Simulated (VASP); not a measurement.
# Li3Ga2: melt and quench, part 6 of 9

Wanted: a disordered model of Li3Ga2 and its electronic states. The start is a cell from a database of measured crystal structures.

VASP 6.6.1; PBEsol; plane waves and PAW (Ga, Li).

So far. Step 2 (Relax the host): The run ended after 6 ionic steps, 0.021 eV below its first step, once forces and stress met EDIFFG = -0.02.

## 5. Molecular dynamics, ensemble nose, TEBEG 300

File INCAR:

```
SYSTEM = Li3Ga2
PREC = Normal
ENCUT = 220
EDIFF = 1E-04
NELM = 120
ISMEAR = -1
SIGMA = 0.0259
LREAL = Auto
ALGO = VeryFast
GGA = PS
LWAVE = .FALSE.
LCHARG = .FALSE.
NCORE = 4
IBRION = 0
NSW = 72
POTIM = 1
TEBEG = 300
TEEND = 300
ISYM = 0
ISIF = 2
NELMIN = 4
MAXMIX = 40
NBLOCK = 1
RANDOM_SEED = 927946 0 0
NWRITE = 1
MDALGO = 2
SMASS = 1
```

File POSCAR:

```
Li3Ga2
   1.00000000000000
     4.4220494838000004    2.5530714599000000    9.4556652814000000
    -4.4220494838000004    2.5530714599000000    9.4556652814000000
     0.0000000000000000   -5.1061429197999999    9.4556652814000000
  Ga              Li
    16    24
Direct
    -0.0127018604878025    0.2295687795609440    0.1215349311005115
     0.9403445043920232    0.1829826984475181    0.7636468497034016
    -0.0128816400274135    0.7797013332565330    0.0840293126360438
     0.2103511840653995    0.5552959388239367    0.5073621328077241
     0.6330384660262937    1.0746358636476809    0.0568281358442230
     0.5576867471788083   -0.0551885255802214    0.6764276401116615
     0.7731787116923916    0.5599798608464147    1.0053749368194922
     0.5169205357818494    0.7911521146137920    0.6330098489268589
     0.6345987588682588    0.2527192509535809    0.3026264774373569
     0.3084471362045300    0.6159662564435658    0.8464809577907032
     0.4542649025813504    0.8221397858301982    0.4127194483961653
     0.4308370454128608    0.6180323297755520    0.1998002412792389
     0.7708053123349409    0.5254539083093768    0.4476007983783523
     0.0563555575230908    0.3042078677220365    0.8006634331420474
     0.8600114354476871    1.0065694645315251    0.4341879496361045
     0.8136925049051139    1.1495820429623056    0.6527941150746699
     0.2926936289245157    0.0467843360398499    0.9498844066071214
     0.7247083659013144    0.3607272294947936    0.3673054980921987
     0.0763668396376566    0.8541762815831130    0.5963029260523369
     0.9897972727688786    0.5207111533690090    0.5091194376679374
     0.3577825687721524    0.1125523110142626    1.0967756016228627
     0.3265210486512764    0.1257737774475926    0.4016167823780288
     0.3111454120370253    0.8042502999358024    0.9342503439311558
     0.6343903721849599    0.3628369400958354    0.7861377041874488
     0.2096108408899914    0.6303940231715106    0.2013395643241752
     0.5460734034252774    0.2111640987668110    0.6175514693683960
     0.3847470508387462    0.5919084975188270    0.5104979850359738
     0.1793609255789214    0.9475600407984881    0.6439344176014250
     1.1848822314722824    0.4476369499379657    0.8516981154533019
     0.7094774460083290    0.4431666488346964    0.8823386235655590
     0.7631276184907756    0.8732472372029103    0.3477322952532343
     0.7069717797456224    0.8908708665717927    0.8343025651961204
     0.0772256059806110    0.4320475303842350    0.2319131937035950
     0.2838708971802626    0.2450797075304681    0.5553259079049484
     0.1336041187310592    0.8660858679664681    0.2599496931140778
     0.0549487760672857    1.1833843537740865    0.3193475659480047
     0.9586654412524647    0.0737330066172457    0.0358770999087322
     0.4876473764119962    0.3367288781638678    1.1343990490019518
     0.7620457492263200    0.7157398060729913    0.1569782994195538
     0.8764512618581897    0.6825308285340974    0.6440224465402196

  0.29794365E-02  0.64815305E-02 -0.25068378E-02
 -0.18058677E-03 -0.32001848E-02  0.17331136E-02
 -0.87631830E-03  0.76559874E-03  0.12469495E-02
  0.43839900E-02  0.58889334E-02 -0.16328887E-02
  0.10200310E-02  0.10599564E-01 -0.33826726E-03
 -0.53017482E-03 -0.94982200E-03  0.60450788E-02
 -0.39960888E-02 -0.18006169E-02  0.21759289E-02
  0.18308555E-02 -0.18272008E-02 -0.46353325E-02
  0.41504596E-02  0.26423036E-02  0.54455635E-03
  0.15653658E-02  0.54200081E-02  0.11194170E-02
 -0.55978321E-02  0.20389746E-02  0.70466199E-03
  0.37010478E-02 -0.43063840E-03 -0.36547428E-02
 -0.11256342E-02 -0.21421478E-02  0.49396728E-02
 -0.15206539E-02  0.23907755E-02  0.32529466E-02
 -0.39518483E-02  0.16414247E-02  0.15188167E-02
 -0.56886578E-02 -0.12834839E-02 -0.34507070E-02
  0.20355869E-01 -0.38087291E-02  0.49416135E-02
 -0.49114583E-02 -0.68234411E-02 -0.13300220E-01
 -0.10367548E-01 -0.16375624E-01 -0.14009089E-01
  0.12456346E-01 -0.71809893E-02  0.68190499E-02
 -0.24350092E-01  0.21573413E-01 -0.39455607E-02
 -0.12813355E-01 -0.66225002E-02  0.45619046E-02
 -0.18584320E-01 -0.63057676E-03  0.70501334E-02
 -0.39293620E-03 -0.25538721E-02 -0.14399110E-02
 -0.17398140E-01  0.67689419E-02  0.17691672E-01
  0.24798767E-01  0.70437225E-02 -0.16237937E-01
 -0.14350769E-01 -0.14746732E-01  0.19173945E-01
  0.77991411E-02  0.43101598E-02 -0.30101545E-01
 -0.15591255E-02 -0.14258307E-01  0.28128270E-01
  0.10263280E-01  0.12064156E-01  0.14459210E-01
 -0.14275464E-02 -0.12089294E-02 -0.14282532E-01
 -0.84451136E-02  0.23630146E-02  0.24230076E-01
  0.22556666E-01 -0.75784635E-02  0.11225806E-01
  0.50642737E-02  0.20720550E-02  0.62266353E-02
  0.10786069E-01  0.11432993E-01  0.83956934E-02
 -0.74082671E-02  0.84991569E-02  0.76731805E-02
 -0.61753973E-02 -0.18105618E-01  0.60026359E-02
 -0.23302111E-01  0.20954716E-02  0.35523482E-02
 -0.11337941E-01 -0.50895082E-02  0.17947187E-01
 -0.62596858E-02  0.25031217E-01  0.23680110E-01

           1
   1.00000000000000
  0.10000000E+01  0.00000000E+00  0.00000000E+00  0.00000000E+00
  0.98796977E+00  0.22956664E+00  0.12060032E+00
  0.94017627E+00  0.18285530E+00  0.76412577E+00
  0.98711321E+00  0.77989436E+00  0.83973313E-01
  0.21117375E+00  0.55512711E+00  0.50653570E+00
  0.63383382E+00  0.75200553E-01  0.55432314E-01
  0.55777790E+00  0.94502252E+00  0.67676475E+00
  0.77268604E+00  0.56039086E+00  0.56867348E-02
  0.51684486E+00  0.79066241E+00  0.63308501E+00
  0.63525974E+00  0.25244165E+00  0.30230069E+00
  0.30901742E+00  0.61618255E+00  0.84581277E+00
  0.45378990E+00  0.82293068E+00  0.41247808E+00
  0.43109857E+00  0.61745690E+00  0.19972763E+00
  0.77071233E+00  0.52561548E+00  0.44805462E+00
  0.56454363E-01  0.30465055E+00  0.80046596E+00
  0.85972530E+00  0.71769943E-02  0.43402718E+00
  0.81284386E+00  0.15001983E+00  0.65284004E+00
  0.29492083E+00  0.44408269E-01  0.95055588E+00
  0.72323873E+00  0.36036826E+00  0.36772752E+00
  0.73631717E-01  0.85378567E+00  0.59794710E+00
  0.99097731E+00  0.51907432E+00  0.51029739E+00
  0.35629855E+00  0.11657481E+00  0.93819850E-01
  0.32480074E+00  0.12695108E+00  0.40264224E+00
  0.30925146E+00  0.80655899E+00  0.93458121E+00
  0.63412846E+00  0.36266389E+00  0.78642038E+00
  0.20870919E+00  0.63342678E+00  0.20107947E+00
  0.54876479E+00  0.20824751E+00  0.61605941E+00
  0.38283766E+00  0.59324438E+00  0.51309927E+00
  0.17946300E+00  0.94589842E+00  0.64231053E+00
  0.18476673E+00  0.44787403E+00  0.85455129E+00
  0.71193519E+00  0.44330346E+00  0.88127323E+00
  0.76238380E+00  0.87282624E+00  0.34738664E+00
  0.70702532E+00  0.89283418E+00  0.83484821E+00
  0.79677089E-01  0.42939806E+00  0.23329839E+00
  0.28479828E+00  0.24486186E+00  0.55527488E+00
  0.13586602E+00  0.86590861E+00  0.25875295E+00
  0.54936454E-01  0.18504733E+00  0.31850840E+00
  0.95699685E+00  0.73460913E-01  0.38452606E-01
  0.48527464E+00  0.33962566E+00  0.13425069E+00
  0.76106420E+00  0.71732222E+00  0.15827547E+00
  0.87821232E+00  0.68570745E+00  0.64158911E+00
 -0.97720887E-03  0.66256848E-03  0.34241442E-03
 -0.84830703E-03 -0.53355355E-03  0.10056245E-02
 -0.13447231E-02  0.12518604E-02 -0.47171470E-03
 -0.86169778E-03  0.38591298E-03  0.26228928E-03
  0.52888229E-03 -0.44859182E-03 -0.25598962E-03
  0.99754508E-04 -0.69123867E-03  0.98881812E-04
  0.79353864E-03  0.42355220E-03 -0.12495382E-02
  0.24546235E-03  0.53883891E-03 -0.33618244E-03
 -0.16116216E-03  0.28522714E-04 -0.68544477E-04
  0.21451445E-03 -0.73108490E-04 -0.34396611E-03
  0.67667475E-03 -0.12248359E-02 -0.25570184E-04
  0.12548318E-02 -0.22101214E-02  0.81941549E-03
 -0.12081159E-02  0.15259657E-02  0.46774952E-03
  0.33707535E-03  0.20478417E-04 -0.54300187E-03
  0.27835129E-03 -0.20655503E-03  0.56240479E-03
 -0.58295482E-03  0.11268167E-02 -0.46930921E-03
  0.30052677E-02 -0.18824306E-03 -0.15068859E-02
  0.19326922E-02  0.19438054E-02 -0.34937452E-02
  0.22874670E-02 -0.25597418E-02  0.46970951E-03
 -0.12083595E-02  0.23421640E-02  0.28008093E-02
  0.24332984E-02 -0.52055697E-02  0.43661315E-02
  0.30939489E-02  0.28150819E-02 -0.46599168E-02
 -0.11963081E-02  0.13925680E-02  0.11317151E-02
  0.26943958E-02 -0.35266372E-02  0.41074654E-02
  0.57619510E-02 -0.38755709E-03 -0.18139656E-02
  0.12462880E-03 -0.15143933E-02  0.10420799E-02
  0.53369620E-03 -0.11276672E-02 -0.74797712E-03
  0.23548014E-02 -0.14316774E-02  0.25984168E-03
 -0.13424464E-02  0.19832704E-02  0.66340194E-03
 -0.36772125E-02 -0.11558948E-04  0.31685213E-02
 -0.20267204E-02  0.31629102E-02 -0.19490670E-02
 -0.49702102E-03 -0.22245328E-03  0.16044346E-02
  0.10406960E-02 -0.28745037E-02 -0.42071961E-03
 -0.24204220E-02 -0.28660374E-03  0.95240056E-03
  0.97492718E-03 -0.60051574E-03  0.11013858E-04
  0.40176508E-02  0.25722354E-03 -0.56475896E-02
 -0.56353819E-03  0.13106933E-03 -0.37881545E-03
 -0.28290265E-02  0.17214093E-02  0.11437702E-02
 -0.12059892E-02  0.22910621E-04  0.21246653E-02
  0.21788321E-02 -0.15694018E-02 -0.11879345E-02
  0.00000000E+00  0.00000000E+00  0.00000000E+00
  0.00000000E+00  0.00000000E+00  0.00000000E+00
  0.00000000E+00  0.00000000E+00  0.00000000E+00
  0.00000000E+00  0.00000000E+00  0.00000000E+00
  0.00000000E+00  0.00000000E+00  0.00000000E+00
  0.00000000E+00  0.00000000E+00  0.00000000E+00
  0.00000000E+00  0.00000000E+00  0.00000000E+00
  0.00000000E+00  0.00000000E+00  0.00000000E+00
  0.00000000E+00  0.00000000E+00  0.00000000E+00
  0.00000000E+00  0.00000000E+00  0.00000000E+00
  0.00000000E+00  0.00000000E+00  0.00000000E+00
  0.00000000E+00  0.00000000E+00  0.00000000E+00
  0.00000000E+00  0.00000000E+00  0.00000000E+00
  0.00000000E+00  0.00000000E+00  0.00000000E+00
  0.00000000E+00  0.00000000E+00  0.00000000E+00
  0.00000000E+00  0.00000000E+00  0.00000000E+00
  0.00000000E+00  0.00000000E+00  0.00000000E+00
  0.00000000E+00  0.00000000E+00  0.00000000E+00
  0.00000000E+00  0.00000000E+00  0.00000000E+00
  0.00000000E+00  0.00000000E+00  0.00000000E+00
  0.00000000E+00  0.00000000E+00  0.00000000E+00
  0.00000000E+00  0.00000000E+00  0.00000000E+00
  0.00000000E+00  0.00000000E+00  0.00000000E+00
  0.00000000E+00  0.00000000E+00  0.00000000E+00
  0.00000000E+00  0.00000000E+00  0.00000000E+00
  0.00000000E+00  0.00000000E+00  0.00000000E+00
  0.00000000E+00  0.00000000E+00  0.00000000E+00
  0.00000000E+00  0.00000000E+00  0.00000000E+00
  0.00000000E+00  0.00000000E+00  0.00000000E+00
  0.00000000E+00  0.00000000E+00  0.00000000E+00
  0.00000000E+00  0.00000000E+00  0.00000000E+00
  0.00000000E+00  0.00000000E+00  0.00000000E+00
  0.00000000E+00  0.00000000E+00  0.00000000E+00
  0.00000000E+00  0.00000000E+00  0.00000000E+00
  0.00000000E+00  0.00000000E+00  0.00000000E+00
  0.00000000E+00  0.00000000E+00  0.00000000E+00
  0.00000000E+00  0.00000000E+00  0.00000000E+00
  0.00000000E+00  0.00000000E+00  0.00000000E+00
  0.00000000E+00  0.00000000E+00  0.00000000E+00
  0.00000000E+00  0.00000000E+00  0.00000000E+00
```

File KPOINTS:

```
Automatic mesh
0
Gamma
2 2 2
0 0 0
```

The projector-augmented-wave data sets are Ga and Li (PBE family, release 64).

Run with:

```console
mpirun -np 4 vasp_std
```

Log:

```text
[banner, memory and clock lines left out]
running    4 mpi-ranks, on    1 nodes
[...]
[... a notice as in an earlier step ...]

 LDA part: xc-table for (Slater+PW92), standard interpolation
|                                                                             |
|           W    W    AA    RRRRR   N    N  II  N    N   GGGG   !!!           |
|           W    W   A  A   R    R  NN   N  II  NN   N  G    G  !!!           |
|           W    W  A    A  R    R  N N  N  II  N N  N  G       !!!           |
|           W WW W  AAAAAA  RRRRR   N  N N  II  N  N N  G  GGG   !            |
|           WW  WW  A    A  R   R   N   NN  II  N   NN  G    G                |
|           W    W  A    A  R    R  N    N  II  N    N   GGGG   !!!           |
|                                                                             |
|     The initial velocities result in a center-of-mass drift but there       |
|     must be no drift. The drift will be removed!                            |
|                                                                             |

[...]
25 T=   990. E= -.90943360E+02 F= -.10148273E+03 E0= -.10147171E+03  EK= 0.49890E+01 SP= 0.37E+01 SK= 0.18E+01
     31 T=   879. E= -.90942867E+02 F= -.10201195E+03 E0= -.10200018E+03  EK= 0.44315E+01 SP= 0.41E+01 SK= 0.26E+01
     37 T=   754. E= -.90942542E+02 F= -.10247868E+03 E0= -.10246577E+03  EK= 0.38028E+01 SP= 0.45E+01 SK= 0.33E+01
     43 T=   609. E= -.90942041E+02 F= -.10275617E+03 E0= -.10274414E+03  EK= 0.30709E+01 SP= 0.49E+01 SK= 0.38E+01
     49 T=   461. E= -.90941395E+02 F= -.10284684E+03 E0= -.10283528E+03  EK= 0.23232E+01 SP= 0.54E+01 SK= 0.42E+01
     55 T=   354. E= -.90941120E+02 F= -.10296236E+03 E0= -.10295004E+03  EK= 0.17857E+01 SP= 0.59E+01 SK= 0.44E+01
     61 T=   311. E= -.90941282E+02 F= -.10328327E+03 E0= -.10326987E+03  EK= 0.15681E+01 SP= 0.63E+01 SK= 0.44E+01
     67 T=   308. E= -.90941476E+02 F= -.10377617E+03 E0= -.10376219E+03  EK= 0.15535E+01 SP= 0.68E+01 SK= 0.44E+01
     71 T=   309. E= -.90941473E+02 F= -.10411982E+03 E0= -.10410567E+03  EK= 0.15574E+01 SP= 0.72E+01 SK= 0.44E+01
     72 T=   308. E= -.90941447E+02 F= -.10420075E+03 E0= -.10418658E+03  EK= 0.15534E+01 SP= 0.73E+01 SK= 0.45E+01
Information: wavefunction orthogonal band   54  0.8729
[...]
prediction of wavefunctions
 wavefunctions rotated
```

Run time: 4.5 min. Hardware: 4 MPI ranks of AMD EPYC 9R45, shared host; peak memory 0.65 GiB.

From OUTCAR (step 5):

```text
  Total        8.4113180     16.2408439      8.1806608     -0.7907315     -0.3838703     -2.4604892
  in kB       21.0399510     40.6246157     20.4629885     -1.9779246     -0.9602077     -6.1546326
  external PRESSURE =      27.3758517 kB  Pullay stress =       0.0000000 kB

 POSITION                                       TOTAL-FORCE (eV/Angst)
 -----------------------------------------------------------------------------------
     -0.90188      0.13579      3.16626        -0.445927     -0.844872      0.935654
      3.36377     -1.18390     17.89519        -0.380507      0.738611      0.185879
      0.87747      4.23500     17.43093        -0.272694      0.014025      0.390153
     -1.26644     -0.69007     11.96410        -0.225479      0.185473      0.487372
      2.72236      1.84981      7.24829         0.344001     -0.776651     -0.310293
     -1.49276      0.27183     20.71898        -0.009141     -0.118940     -0.278019
      0.86465      3.37483     12.77806         0.306264      0.444594     -0.490807
     -1.02120     -0.05047     18.09960        -0.171644      0.306760      0.063696
      1.72367      0.88420     11.06171         0.151993     -0.088194     -0.055331
     -1.45227     -2.06369     16.74713        -0.082387     -0.808860     -0.102483
     -1.85422      1.31040     15.93305        -0.018683     -0.119211     -0.419583
     -0.53430      1.75688     11.64427        -1.184764     -0.020237      0.093149
      1.04713      0.85763     16.63186        -0.097066      0.376048     -0.355406
     -1.16411     -3.06195     11.14626        -0.090164     -0.508903     -0.181462
[...]
-----------------------------------------------------------------------------------
    total drift:                                0.010932     -0.000884      0.007726

  FREE ENERGIE OF THE ION-ELECTRON SYSTEM (eV)
  ---------------------------------------------------
  free  energy   TOTEN  =      -104.2007497638 eV

  energy  without entropy=     -104.1724030168  energy(sigma->0) =     -104.18657639

[... 2 parts as in an earlier step ...]

[... 1 further part left out ...]
[key lines of the parts left out:]
E-fermi :   1.9408
```

Rows from the run:

```csv
time (fs),T (K),potential (meV/atom),conserved (meV/atom)
1.0,1289,0.0,0.00
6.0,1265,-0.3,-0.01
10.0,1223,-2.1,0.00
15.0,1152,-7.0,0.01
20.0,1073,-15.0,0.02
25.0,990,-25.4,0.02
29.0,917,-34.2,0.03
34.0,819,-44.8,0.04
39.0,708,-53.2,0.05
44.0,584,-57.8,0.06
48.0,484,-59.2,0.07
53.0,383,-60.9,0.08
58.0,325,-65.6,0.08
63.0,308,-74.2,0.07
67.0,308,-82.7,0.07
72.0,308,-93.3,0.07
```

Mean square displacement at the end: Ga 0.067 Å², Li 0.56 Å².

Positions (Å) and forces (eV/Å) at 72.0 fs:

```xyz
40
Lattice="4.422 2.553 9.456 -4.422 2.553 9.456 0.000 -5.106 9.456" Properties=species:S:1:pos:R:3:forces:R:3 pbc="T T T"
Ga   -0.902    0.136    3.166   -0.446   -0.845    0.936
Ga    3.364   -1.184   17.895   -0.381    0.739    0.186
Ga    0.877    4.235   17.431   -0.273    0.014    0.390
Ga   -1.266   -0.690   11.964   -0.225    0.185    0.487
Ga    2.722    1.850    7.248    0.344   -0.777   -0.310
Ga   -1.493    0.272   20.719   -0.009   -0.119   -0.278
Ga    0.865    3.375   12.778    0.306    0.445   -0.491
Ga   -1.021   -0.050   18.100   -0.172    0.307    0.064
Ga    1.724    0.884   11.062    0.152   -0.088   -0.055
Ga   -1.452   -2.064   16.747   -0.082   -0.809   -0.102
Ga   -1.854    1.310   15.933   -0.019   -0.119   -0.420
Ga   -0.534    1.757   11.644   -1.185   -0.020    0.093
Ga    1.047    0.858   16.632   -0.097    0.376   -0.355
Ga   -1.164   -3.062   11.146   -0.090   -0.509   -0.181
Ga    3.622   -0.026   12.412    0.278   -0.178    0.163
Ga    2.657   -0.935   15.151   -0.123    0.090   -0.064
Li    1.337   -4.145   12.228    0.289    0.018   -0.335
Li    1.160    1.079   13.994    0.326    0.025   -0.373
Li   -3.311   -1.310   13.890   -0.140   -0.077   -0.336
Li   -1.920   -1.639    9.241   -0.074    0.407   -0.002
Li    0.661    1.439    5.734   -0.091   -0.082   -0.049
Li    0.867   -1.124    8.217   -0.068    0.003   -0.175
Li   -3.133   -1.319   18.974    0.447   -0.057    0.170
Li    0.976   -1.563   16.866   -0.338   -0.079    0.026
Li   -2.749    0.632   10.345    0.027    0.504    0.004
Li    0.946   -1.563   13.048    0.483   -0.129   -0.210
Li   -0.693   -0.713   14.691   -0.131    0.141    0.108
Li   -3.721   -1.177   16.260    0.177    0.504   -0.235
Li   -2.310   -3.566   14.627    0.756    0.399    0.240
Li    0.624   -1.381   19.420    0.492   -0.050    0.437
Li   -0.758    2.377   18.255   -0.010    0.034    0.209
Li   -1.116   -0.547   23.251   -0.020    0.081    0.044
Li   -1.642    0.353    7.254    0.158   -0.413    0.159
Li    0.582   -1.399   10.542    0.367    0.059   -0.083
Li   -2.731    1.071   13.192    0.254    0.229   -0.036
Li   -0.274   -1.289    5.354   -0.104   -0.024    0.149
Li    3.746    2.094   10.029   -0.169   -0.110    0.272
Li    0.108    1.591    9.083   -0.065   -0.651   -0.353
Li    0.090    2.895   15.385   -0.306    0.056   -0.038
Li    0.958    0.605   20.779   -0.229    0.519    0.351
```

## A fault in the set-up: the k mesh of a metal's dynamics

The dynamics in step 5 has a 2×2×2 mesh on 40 atoms. A supercell needs fewer k points than a small cell, but a metal's forces depend on its Fermi surface, which so few points may not resolve. VASP doesn't warn of that. Single points on the positions of the run's POSCAR and of its CONTCAR, with a tighter EDIFF, measure it:

| k mesh | r.m.s. force error at CONTCAR (meV/Å) | energy at CONTCAR less that at POSCAR (meV/atom) | wall time |
| --- | --- | --- | --- |
| 2×2×2 | 41.3 | -93.1 | 69 s on 4 ranks, 2 runs |
| 3×3×3 | 20.2 | -93.0 | 2.2 min on 4 ranks, 2 runs |
| 4×4×4 | 9.3 | -92.3 | 3.5 min on 4 ranks, 2 runs |
| 5×5×5 | 3.8 | -91.9 | 8.5 min on 4 ranks, 2 runs |
| 6×6×6 | reference | -91.9 | 6.5 min on 4 ranks, 2 runs |

On the first mesh the force components are off by 41 meV/Å (13 % of the r.m.s. force), and the energy difference by 1.2 meV/atom. On 4×4×4 those errors are 9.3 meV/Å (2.8 % of the r.m.s. force) and 0.4 meV/atom.

Below, "first run" is the dynamics in step 5. The rerun repeats the dynamics from the same start on the 4×4×4 mesh. Changes from the first run's INCAR to the rerun's:

```diff
+KPAR = 2
```

The rerun's KPOINTS:

```
Automatic mesh
0
Gamma
4 4 4
0 0 0
```

KPAR sets how the ranks divide the work, and VASP may round the number of bands up to suit it. The runs side by side (means are over each run's second half):

| run | k mesh | mean temperature (K) | mean potential energy above the first step (meV/atom) | r.m.s. displacement at the end, less the common drift (Å) | wall time |
| --- | --- | --- | --- | --- | --- |
| first run | 2×2×2 | 434 | -66.8 | 0.59 | 4.5 min on 4 ranks |
| the same again | 2×2×2 | 434 | -66.8 | 0.59 | 8.5 min on 4 ranks |
| rerun | 4×4×4 | 437 | -67.1 | 0.59 | 20 min on 8 ranks |

The first run was on 4 MPI ranks of AMD EPYC 9R45 (Zen 5), shared host. The later ones used another build of VASP 6.6.1, on AMD EPYC (Zen 3, Zen 4 and Zen 5) in virtual machines on shared hosts, so their times compare only roughly.

The mean temperature goes from 434 to 437 K, the mean potential energy above the first step goes from -66.8 to -67.1 meV/atom and the r.m.s. displacement at the end, less the common drift stays at 0.59 Å. Values from runs this short scatter by chance, so the single points are the cleaner test. An error of the size that they show can bias averages and structure, though runs this short can't measure by how much. Later steps weren't repeated from the new trajectory.

(Part 6 of 9 ends here.)

[Lines on the potential files, build, host, timing and source positions are cut from VASP's logs without a mark.]

[Logs are printed without paths, hosts, clocks, repeated set-up lines and the standing remarks that a program may print on its own settings, such as how far it seeks lower states.]

[Hosts, paths, dates, database ids (printed as entryN), source tags and the programs' standing remarks are cut or masked in the printed files.]

[Runs that stopped without an error message from VASP are left out.]
